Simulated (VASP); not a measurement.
Runs of VASP 6.6.1 on SiC. The structure is cubic, space group F-43m (No. 216). Conventional cell: a = 4.222 Å, b = 4.222 Å, c = 4.222 Å, α = 90.00°, β = 90.00°, γ = 90.00°. Around Si (site symmetry -43m) lie 4 C at 1.83 Å. Around C (site symmetry -43m) lie 4 Si at 1.83 Å. 

| task | cell | rs prop | from | gap on the mesh (eV) | pressure (GPa) | V0 (Å³/atom) |
| --- | --- | --- | --- | --- | --- | --- |
| band structure | F-43m, 9.41 Å³/atom | bands | 1 | 0.98 | - | - |
| Born charges and dielectric tensor | F-43m, 9.41 Å³/atom | gamma | 1 | 0.98 | - | - |
| relaxation of cell and atoms | relaxed | cell | 0 | 0.98 | 0.0 | (a) |
| relaxation of cell and atoms | relaxed | pre | - | 1.18 | 0.0 | 9.50 |

Alike in all rows: level PBE; potentials or basis VASP PAW PBE potentials, recommended; no spin polarisation; k mesh 12 × 12 × 12; cutoff (eV) 200; smearing gaussian 0.02 eV.

Estimate the missing entries.

(a) 9.41.

A k mesh can miss the band edges.

Timing: 4 timed runs behind this (inputs of 2 atoms) took 3 to 22 s of wall time each, on one MPI rank of Intel Xeon 6975P-C (Granite Rapids). Of these: PBE band structure, 3 s; PBE cell relaxation (2 runs), 3.1 to 5.4 s each. This isn't a like-for-like benchmark. The hosts were shared, so the times are rough.

A second look at the settings:

There is a fault in the input of the VASP runs behind these results. With these potentials the plane-wave cutoff is too low for an accurate stress. An incomplete basis shows most in the stress, where it acts as a false pressure (Pulay stress), and so also in a relaxed cell. The usual choice for stresses is about 1.3 times the largest ENMAX.

The runs in the next table were repeated with the change shown and all else as before. Rows with the same label are different runs.

| run | change | quantity | first run | second run |
| --- | --- | --- | --- | --- |
| SiC, PBE, 12×12×12 mesh, relaxed cell, input cell of 9.50 Å³ per atom | ENCUT 200 → 520 | relaxed volume per atom (Å³) | 9.41 | 10.50 |
| SiC, PBE, 12×12×12 mesh, relaxed cell, input cell of 10.35 Å³ per atom | ENCUT 200 → 520 | relaxed volume per atom (Å³) | 9.50 | 10.50 |
| SiC, PBE, 12×12×12 mesh, input cell of 9.41 Å³ per atom | ENCUT 200 → 520 | gap on the k mesh (eV) | 0.98 | 1.26 |
| SiC, PBE, 12×12×12 mesh, input cell of 9.41 Å³ per atom | ENCUT 200 → 520 | gap on the k mesh (eV) | 0.98 | 1.26 |

As far as this setting goes, the second runs' values are the better ones. But at least one second run ends far from its input cell, whose plane waves it kept, so it should be relaxed again from there. The other settings and the input cells are as before, and weren't tested. What the text above works out from the first values needs another look.

All runs used VASP 6.6.1, the later ones in a build with local bug fixes that don't change this comparison. The second runs took 12 s to 98 s each on one core of an Intel Xeon, on a shared host.

The runs were launched with `mpirun -np 1 vasp_std > vasp.out`.
